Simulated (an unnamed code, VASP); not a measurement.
**SnH5CN2Cl3 in two plane-wave programs**

Aim: how closely do two programs agree when they are given the same cell, functional and k mesh? The cell is taken from a series of runs on this material, whose earlier steps may have relaxed, scaled, displaced or heated it; both programs get it as it stands.

Main program and level: unnamed code; plane waves, with VASP 6.6.1 beside it; G0W0 gap at PBE0 form with 50 % exact exchange.

### Step 1. Starting point

The structure is orthorhombic, space group Amm2 (No. 38). The conventional cell has a = 6.040 Å, b = 7.718 Å, c = 8.308 Å, α = 90.00°, β = 90.00°, γ = 90.00°. Nearest to Sn lie 6 Cl at 2.74 to 3.03 Å. Nearest to H lie 1 N at 1.02 Å. H has 1 N at 1.01 Å nearest. Nearest to H lie 1 C at 1.09 Å. C has 1 H at 1.09 Å and 2 N at 1.31 Å nearest. Nearest to N lie 2 H at 1.01 to 1.02 Å and 1 C at 1.31 Å. Farther neighbours and most contacts between anions are not listed.

Coordinates:

```cif
data_structure
_symmetry_space_group_name_H-M 'P 1'
_symmetry_Int_Tables_number 1
_cell_length_a 6.0405
_cell_length_b 5.6699
_cell_length_c 5.6699
_cell_angle_alpha 85.788
_cell_angle_beta 90.000
_cell_angle_gamma 90.000
_cell_volume 193.67
loop_
_atom_site_label
_atom_site_type_symbol
_atom_site_fract_x
_atom_site_fract_y
_atom_site_fract_z
_atom_site_occupancy
Sn1 Sn 0.50000 0.37225 0.37225 1
H2 H 0.20550 0.72551 0.72551 1
H3 H 0.79450 0.72551 0.72551 1
H4 H 0.32968 0.91618 0.91618 1
H5 H 0.67032 0.91618 0.91618 1
H6 H 0.00000 0.05332 0.05332 1
C7 C 0.00000 0.92172 0.92172 1
N8 N 0.19109 0.84758 0.84758 1
N9 N 0.80891 0.84758 0.84758 1
Cl10 Cl 0.50000 0.85581 0.35121 1
Cl11 Cl 0.50000 0.35121 0.85581 1
Cl12 Cl 0.00000 0.39395 0.39395 1
```

### Step 2. The unnamed code: G0W0 gap, PBE0 form with 50 % exact exchange

The unnamed code runs on its PAW soft_1 files.

Quasiparticle shifts depend on high empty states and on the cores, so they are the hardest test of two PAW sets.

Input file input.yaml:

```yaml
crystal:
  lattice:
    - [6.040487, 0.0, 0.0]
    - [0.0, 3.859191, 4.153885]
    - [0.0, -3.859191, 4.153885]
  atoms:
    - { symbol: Sn, position: [0.5, 0.372251, 0.372251] }
    - { symbol: H, position: [0.205496, 0.725508, 0.725508] }
    - { symbol: H, position: [0.794504, 0.725508, 0.725508] }
    - { symbol: H, position: [0.329683, 0.916176, 0.916176] }
    - { symbol: H, position: [0.670317, 0.916176, 0.916176] }
    - { symbol: H, position: [0.0, 0.053322, 0.053322] }
    - { symbol: C, position: [0.0, 0.921717, 0.921717] }
    - { symbol: "N", position: [0.191086, 0.847581, 0.847581] }
    - { symbol: "N", position: [0.808914, 0.847581, 0.847581] }
    - { symbol: Cl, position: [0.5, 0.855812, 0.351215] }
    - { symbol: Cl, position: [0.5, 0.351215, 0.855812] }
    - { symbol: Cl, position: [0.0, 0.393951, 0.393951] }
kpoints:
  mp_grid: { grid: [2, 2, 2] }
hamiltonian:
  xc: { exchange: pbe, correlation: pbe, exx: { coeff: 0.5 } }
  pseudopotentials: { kind: paw, paw: { folder: soft_1 } }
scf:
  occupations: { method: fixed }
gw:
  n_empty_bands: 807
  ecut_chi: 150.0
  qp_bands: [v4, c4]
  qp_kpoints: band_edges
  screening: { model: contour_deformation }
```

Started as:

```console
> dft run input.yaml --threads 2 --pin off --max-ram 92160MiB --backend cuda --events-out ev --progress --plain --runs-dir out --devices 1 --max-vram 13GiB
```

Numbers of over 12 decimals in the logs are rounded to 6 here.

Output:

```text
GPUs: using 1 of 1 available (devices: 1).
Engine: dft, x86_64-unknown-linux-gnu
Pseudopotentials: kind: paw
Pseudopotential: Sn, paw, valence charge 14, recommended cutoff 420 eV (normal), soft_1/Sn.paw
Pseudopotential: H, paw, valence charge 1, recommended cutoff 420 eV (normal), soft_1/H.paw
Pseudopotential: C, paw, valence charge 4, recommended cutoff 420 eV (normal), soft_1/C.paw
Pseudopotential: N, paw, valence charge 5, recommended cutoff 420 eV (normal), soft_1/N.paw
Pseudopotential: Cl, paw, valence charge 7, recommended cutoff 420 eV (normal), soft_1/Cl.paw
Functional definition: unnamed
  parameter a_1 = 0.5
  exchange = (1 - a_1)*pbe_x + a_1*exact_x
  correlation = pbe_c
davidson cushion auto → on  (no smearing: the cushion is to keep the highest requested band from converging to the state above it; pin scf.eigensolver.cushion to override)
device memory: the entry about to start is reckoned to put 1.7 GiB on a device that reports 38.8 GiB free (of which the cap on the GPU budget leaves the run 13.0 GiB)
GPU FFT provider: cuFFT
GPU libraries: cuBLAS 13.8.2, cuFFT 12.4.0, cuSOLVER 12.3.4
Crystal: 12 atoms, lattice volume = 193.666 Å³
Basis set: ecut = 420 eV, 3785 PW (Γ)
Bands: 39, of which v1, the nominal top of the filled ones, is band 27 counted from 1 (26 counted from 0)
Symmetry: 4 space group operations
Space group: Amm2 (ITA 38), of the structure as read, at distance tolerance 5.8e-5 Å
k-points: 6 of 8
Non-local potential: Sn, projectors of the file, l = 0: 2, l = 1: 2, l = 2: 2, l = 3: 1
Non-local potential: H, projectors of the file, l = 0: 2, l = 1: 1
Non-local potential: C, projectors of the file, l = 0: 2, l = 1: 2, l = 2: 1
Non-local potential: N, projectors of the file, l = 0: 2, l = 1: 2, l = 2: 1
Non-local potential: Cl, projectors of the file, l = 0: 2, l = 1: 2, l = 2: 1
PAW form: soft (Blöchl's): semilocal exchange-correlation on the pseudo side does not see the compensation charge
PAW frozen core: Sn, regenerated for the run's functional, and the local potential with it (the file was generated under x = pbe(κ = 0.804, μ = 0.219515), c = pbe(β = 0.066725))
PAW frozen core: C, regenerated for the run's functional, and the local potential with it (the file was generated under x = pbe(κ = 0.804, μ = 0.219515), c = pbe(β = 0.066725))
PAW frozen core: N, regenerated for the run's functional, and the local potential with it (the file was generated under x = pbe(κ = 0.804, μ = 0.219515), c = pbe(β = 0.066725))
PAW frozen core: Cl, regenerated for the run's functional, and the local potential with it (the file was generated under x = pbe(κ = 0.804, μ = 0.219515), c = pbe(β = 0.066725))
PAW one-centre angular grid: Sn, 590 points (default); XC on 64 Gauss nodes
PAW one-centre angular grid: H, 110 points (default); XC on 64 Gauss nodes
PAW one-centre angular grid: C, 110 points (default); XC on 64 Gauss nodes
PAW one-centre angular grid: N, 110 points (default); XC on 64 Gauss nodes
PAW one-centre angular grid: Cl, 110 points (default); XC on 64 Gauss nodes
Initial density: superposition of atomic densities (chi_scale 0.1, normalization cell), built separately for each of the 2 bonded fragments (scf.initial_density.interfragment_charge_transfer: auto; true builds it for the cell as a whole; a typed value also counts as a typed key of the start: scf.initial_density.chi_scale says what that changes, if anything)
Initial wavefunctions: pseudopotential atomic-orbital guess
GPU buffer pool allocated for 72000 grid points (all kernels)
GPU transforms: local potential and band sums: pruned to the plane-wave sphere, on 45×40×40
Functional: x = pbe(κ = 0.804, μ = 0.219515), c = pbe(β = 0.066725), warm-up for x = 0.5 pbe(κ = 0.804, μ = 0.219515) + 0.5 exact, c = pbe(β = 0.066725)
SCF iter   1: F=—  HF=-10369.597531 eV  |F-HF|=—  |Δ(HF+E_count)|=         —  Δρ=7.27e-2  dr2=8.73e0  ethr=1.00e-1  ⟨swp⟩=7.2  Hψ=796  notcnv=0
preconditioner: auto → none  [insulator: Δε(μ)=1.103 eV  Ē_g=12.336 eV  n_scr=28 (ndim 8)  ℏωp=16.9 eV  f_vac=0.051]
SCF iter   2: F=—  HF=-10367.135119 eV  |F-HF|=—  |Δ(HF+E_count)|=    2.46e0  Δρ=3.28e-2  dr2=1.09e0  ethr=1.62e-2  ⟨swp⟩=3.7  Hψ=633  notcnv=0  defer=1
SCF iter   3: F=—  HF=-10366.985126 eV  |F-HF|=—  |Δ(HF+E_count)|=   1.50e-1  Δρ=1.38e-2  dr2=2.20e-1  ethr=2.02e-3  ⟨swp⟩=3.7  Hψ=644  notcnv=0
iter 4 solved again at ethr=3.98e-5 eV; its pass at ethr=4.07e-4 eV (dr2=2.15e-2 eV) is discarded
SCF iter   4: F=—  HF=-10366.962290 eV  |F-HF|=—  |Δ(HF+E_count)|=   2.28e-2  Δρ=3.75e-3  dr2=2.19e-2  ethr=3.98e-5  ⟨swp⟩=3.5  Hψ=1172  notcnv=0  defer=2
SCF iter   5: F=—  HF=-10366.959232 eV  |F-HF|=—  |Δ(HF+E_count)|=   3.06e-3  Δρ=7.63e-4  dr2=1.01e-3  ethr=3.98e-5  ⟨swp⟩=3.5  Hψ=614  notcnv=0
[...]
SCF iter   3: F=—  HF=-10379.351988 eV  |F-HF|=—  |Δ(HF+E_count)|=   7.42e-7  Δρ=5.30e-5  dr2=6.55e-6  ethr=1.92e-8  ⟨swp⟩=4.2  Hψ=762  notcnv=0
SCF iter   4: F=—  HF=-10379.351986 eV  |F-HF|=—  |Δ(HF+E_count)|=   1.99e-6  Δρ=2.41e-5  dr2=1.12e-6  ethr=9.72e-9  ⟨swp⟩=3.7  Hψ=546  notcnv=0
iter 5 solved again at ethr=1.35e-10 eV; its pass at ethr=1.87e-9 eV (dr2=7.27e-8 eV) is discarded
[...]
NSCF: frozen V_eff on 6 k-points
Exchange-term sweep: 0 of 6 (spin, k) points
Exchange-term sweep: 1 of 6 (spin, k) points
Exchange-term sweep: 2 of 6 (spin, k) points
Exchange-term sweep: 3 of 6 (spin, k) points
Exchange-term sweep: 4 of 6 (spin, k) points
Exchange-term sweep: 5 of 6 (spin, k) points
Exchange-term sweep: 6 of 6 (spin, k) points
G₀W₀ screening: q 1/6
[... further progress lines ...]
device memory: the entry about to start is reckoned to put 0.7 GiB on a device that reports 39.1 GiB free (of which the cap on the GPU budget leaves the run 13.0 GiB)
NSCF: frozen V_eff on 1 k-points
device memory: the entry about to start is reckoned to put 0.7 GiB on a device that reports 40.6 GiB free (of which the cap on the GPU budget leaves the run 13.0 GiB)
NSCF: frozen V_eff on 1 k-points
hybrid SCF converged: 2 outer / 11 inner (+6 warm-up), last move |dexx| = 3.72e-5 eV, tail = 9.38e-7 eV
Stability not checked: this state was not tested for a lower state beside it, because the functional holds exact exchange (a hybrid, or Hartree-Fock), whose exchange loop this test does not read (fock_operator; see scf.lower_state_search)
Free energy (F): -10379.351988 eV
Frozen-core exchange: fock
Harris-Foulkes:  -10379.351988 eV  (|F-HF|=6.53e-8)
Internal energy: -10379.351988 eV  (E = F + TS)
E sigma→0 (E₀):  -10379.351988 eV
Fermi energy:    1.040847 eV
--- Per-component energies (eV) ---
  E_band       = -630.525866
  E_kinetic    = 1037.584113
  E_local      = -3350.954471  (includes V_loc(G=0)·N_el)
  E_nonlocal   = 327.679345
  E_hartree    = 1323.005267
  E_xc         = -355.212226
  E_vxc        = -376.093955  (∫ρ·V_xc dr)
  E_exx        = -300.045227  (= α·E_x^exact, valence–valence)
  E_paw        = -6717.842181  (= ΣΔE_a)
  E_vpaw       = -314.661696  (= ΣTr[D̂ρ^β])
  E_aug_tail   = -0.002592  (compensation charges beyond the density's cutoff)
  E_ewald      = -2343.365099
  E_core_change = -0.198916  (= ΣΔE_core)
  E_smearing   = -0.000000  (= −TS)
  E_closure    = -0.000000  (closes the sum)
  Σ components = -10379.351988   (vs F -10379.351988, Δ=0.00e0)
--- Band table (eV; the first three rows and the last of 6) ---
  k-point 0: bands = [... 23 lower, -2.6452, -2.3363, -2.1235, -1.9494, 7.4365, 8.1342, 8.7929, 9.3378, ... 4 higher]
  k-point 1: bands = [... 23 lower, -2.2243, -2.2235, -2.0395, -1.0402, 6.4041, 7.5476, 8.2766, 9.0577, ... 4 higher]
  k-point 2: bands = [... 23 lower, -2.3315, -2.0930, -2.0873, 0.2379, 5.8424, 5.8675, 7.7331, 7.7380, ... 4 higher]
  k-point 5: bands = [... 23 lower, -2.4258, -1.9841, -1.8351, 1.0408, 5.2358, 5.6215, 5.7015, 7.8575, ... 4 higher]
  guard bands above this table: 4 of the run's 39 bands. The solve was not asked for them (output.publish_guard_bands: true or output.eigenvalues: true publishes all)
--- G₀W₀: contour deformation, 6 samples at zero and on the imaginary axis and 1 off it, 8 q-points, 807 empty bands' worth ---
  eigenvalues of the whole cell's RPA ε∞ on this k-mesh (on a slab, of 1 + 4πα/V) = 3.1323, 3.1650, 3.4188; static W/v taken at q = 0 is 0.308667
  gw.qp_kpoints: band_edges: 6 of 6 stored k-points solved, in 1 pass; an edge of the gap read off the rows below is read off those points alone
    ik  band        ε_KS         Σx   Σc(E_QP)       V_xc       Z   E_QP_lin       E_QP  E_QP is
     0    24     -2.6452   -20.5605     2.1015   -18.9573  0.8131    -2.1495    -2.1470  root
     0    25     -2.3363   -20.5136     2.0720   -18.9499  0.8099    -1.8309    -1.8281  root
     0    26     -2.1235   -20.1759     2.0953   -18.5220  0.8108    -1.6843    -1.6821  root
     0    27     -1.9494   -20.4823     2.1507   -18.7818  0.8102    -1.5014    -1.4992  root
     0    28      7.4365    -7.2511    -3.3573   -10.5011  0.8478     7.3292     7.3291  root
     0    29      8.1342    -4.8737    -3.2442    -7.6678  0.8602     7.6858     7.6841  root
     0    30      8.7929    -8.4844    -3.5924   -11.6236  0.8245     8.3419     8.3396  root
     0    31      9.3378    -5.3010    -3.3371    -8.1426  0.8490     8.8446     8.8423  root
     1    24     -2.2243   -20.0573     2.1106   -18.3818  0.8110    -1.7914    -1.7892  root
     1    25     -2.2235   -21.0645     2.0885   -19.4983  0.8166    -1.7038    -1.7011  root
     1    26     -2.0395   -20.3036     2.1461   -18.6002  0.8102    -1.5989    -1.5967  root
     1    27     -1.0402   -19.5948     1.1598   -18.7083  0.8258    -0.7676    -0.7670  root
     1    28      6.4041    -7.7258    -3.3593   -10.7258  0.8430     6.0460     6.0448  root
     1    29      7.5476    -7.7903    -3.4508   -11.1910  0.8446     7.4975     7.4974  root
     1    30      8.2766    -8.1624    -3.4706   -11.2045  0.8300     7.8501     7.8482  root
     1    31      9.0577    -8.1381    -3.5489   -11.2635  0.8313     8.6361     8.6343  root
     2    24     -2.3315   -19.8152     2.1106   -18.1395  0.8106    -1.8987    -1.8966  root
     2    25     -2.0930   -20.1744     2.1460   -18.4698  0.8103    -1.6537    -1.6515  root
     2    26     -2.0873   -21.4643     2.0780   -19.9265  0.8205    -1.5499    -1.5471  root
     2    27      0.2379   -19.4882     0.8177   -18.8583  0.8312     0.4254     0.4258  root
     2    28      5.8424    -7.3462    -3.2994   -10.2970  0.8464     5.4949     5.4939  root
     2    29      5.8675    -6.9892    -3.2865    -9.9128  0.8470     5.5058     5.5046  root
     2    30      7.7331    -7.8429    -3.3419   -10.7811  0.8354     7.3309     7.3293  root
     2    31      7.7380    -8.2468    -3.5509   -11.7836  0.8412     7.7240     7.7240  root
[...]
5    24     -2.4258   -20.8585     2.1153   -19.2390  0.8136    -1.9325    -1.9300  root
     5    25     -1.9841   -20.5366     2.0984   -18.8931  0.8119    -1.5315    -1.5293  root
     5    26     -1.8351   -20.6939     2.1340   -19.0145  0.8113    -1.3828    -1.3805  root
     5    27      1.0408   -19.4709     0.6373   -18.9751  0.8337     1.1822     1.1824  root
     5    28      5.2358    -6.3969    -3.1649    -9.1894  0.8500     4.8645     4.8634  root
     5    29      5.6215    -7.0817    -3.2800   -10.0078  0.8481     5.2687     5.2676  root
     5    30      5.7015    -6.8464    -3.2567    -9.7358  0.8479     5.3353     5.3342  root
     5    31      7.8575    -8.4063    -3.5745   -11.9989  0.8403     7.8756     7.8756  root
```

Elapsed: 3.7 min, on 1 × NVIDIA H100 80GB HBM3 (shared by up to 6 runs) with 2 threads of AMD EPYC 7R13 (Zen 3), shared host; peak memory 2.2 GiB.

In the SCF lines HF is the Harris–Foulkes energy and dr2 the Hartree energy of the density residual, in eV; the loop may stop once dr2 is under the threshold and the program's other checks hold. Hψ counts applications of the Hamiltonian.

### Correction: the share of exact exchange, and the frequency grid

The input and log of the main run discussed here aren't shown above.

The two programs did not start from the same functional. The comparison was meant to have 50 % exact exchange, as the headings say and as the unnamed code was given, but the INCAR of VASP's G0W0 run has AEXX = 0.25. That is a valid input, so VASP had no reason to object, and the first comparison says nothing about the programs. The ground state, the empty bands and the GW step all have to be run again with the right share.

The frequency grid is coarse too. With NOMEGA = 64 and the range left to VASP, the grid reaches 210 eV, and near 10 eV its points lie 0.52 eV apart. A coarse grid also brings a wide broadening, because the default CSHIFT goes as OMEGAMAX/NOMEGA, and that shifts the quasiparticle levels.

The rerun takes more frequencies, sets the end of the grid's dense part (OMEGAMAX), and fixes CSHIFT so that grid and broadening can be tested one at a time. After a fresh ground state and empty bands, the GW step runs with these changes:

```diff
-AEXX = 0.25
+AEXX = 0.5
-NBANDS = 834
+NBANDS = 836
-NOMEGA = 64
+NOMEGA = 384
+MAXMEM = 1400
+OMEGAMAX = 30
+CSHIFT = 0.2
```

MAXMEM only caps each rank's memory. NBANDS is rounded up to a multiple of the ranks. Started by `mpirun -np 22 vasp_std`, it gives these band edges in OUTCAR:

```text
 k-point   6 :       0.5000    0.5000    0.5000
  band No.  KS-energies  QP-energies   sigma(KS)   V_xc(KS)     V^pw_x(r,r')   Z            occupation Imag(sigma)
    ...
     27      -0.7462      -0.6283     -15.5826     -15.7234     -16.1493       0.8374       2.0000       0.0011
     28       3.5731       3.3053      -7.9403      -7.6260      -4.8768       0.8524       0.0000      -0.0345
```

One finer run alone wouldn't show convergence, so it is part of a series:

| run | NOMEGA | OMEGAMAX (eV) | CSHIFT (eV) | spacing near 10 eV (eV) | gap (eV) |
| --- | --- | --- | --- | --- | --- |
| first run | 64 | default | default | 0.52 | 3.191 |
| with AEXX mended | 64 | default | default | 0.58 | 3.942 |
| test | 192 | 30 | 0.4 | 0.30 | 3.941 |
| test | 192 | 30 | 0.2 | 0.30 | 3.937 |
| rerun | 384 | 30 | 0.2 | 0.15 | 3.934 |

Doubling the grid from 192 to 384 points moves the gap by 4 meV. Halving the broadening from 0.4 to 0.2 eV moves it by 4 meV. That leaves about 0.02 eV of doubt from the frequency integration. The first run was on 1 × NVIDIA H100 80GB HBM3 (shared with other runs) with 1 MPI rank × 4 threads of AMD EPYC 7R13 (Zen 3), shared host. The new runs used another build of VASP 6.6.1, on 22 MPI ranks of AMD EPYC (Zen 4) in a virtual machine, shared host.

The quasiparticle gap on this mesh is 3.93 eV, not 3.19 eV: the first set-up put it 0.74 eV (19 %) too low. The reruns keep the bands, response cutoff and k mesh of the first, so they say nothing about convergence in those.

(Part 1 of 2 ends here.)

[Lines on the potential files, build, host, timing and source positions are cut from VASP's logs without a mark.]

[Logs are printed without paths, hosts, clocks, repeated set-up lines and the standing remarks that a program may print on its own settings, such as how far it seeks lower states.]

[Hosts, paths, dates, database ids (printed as entryN), source tags and the programs' standing remarks are cut or masked in the printed files.]
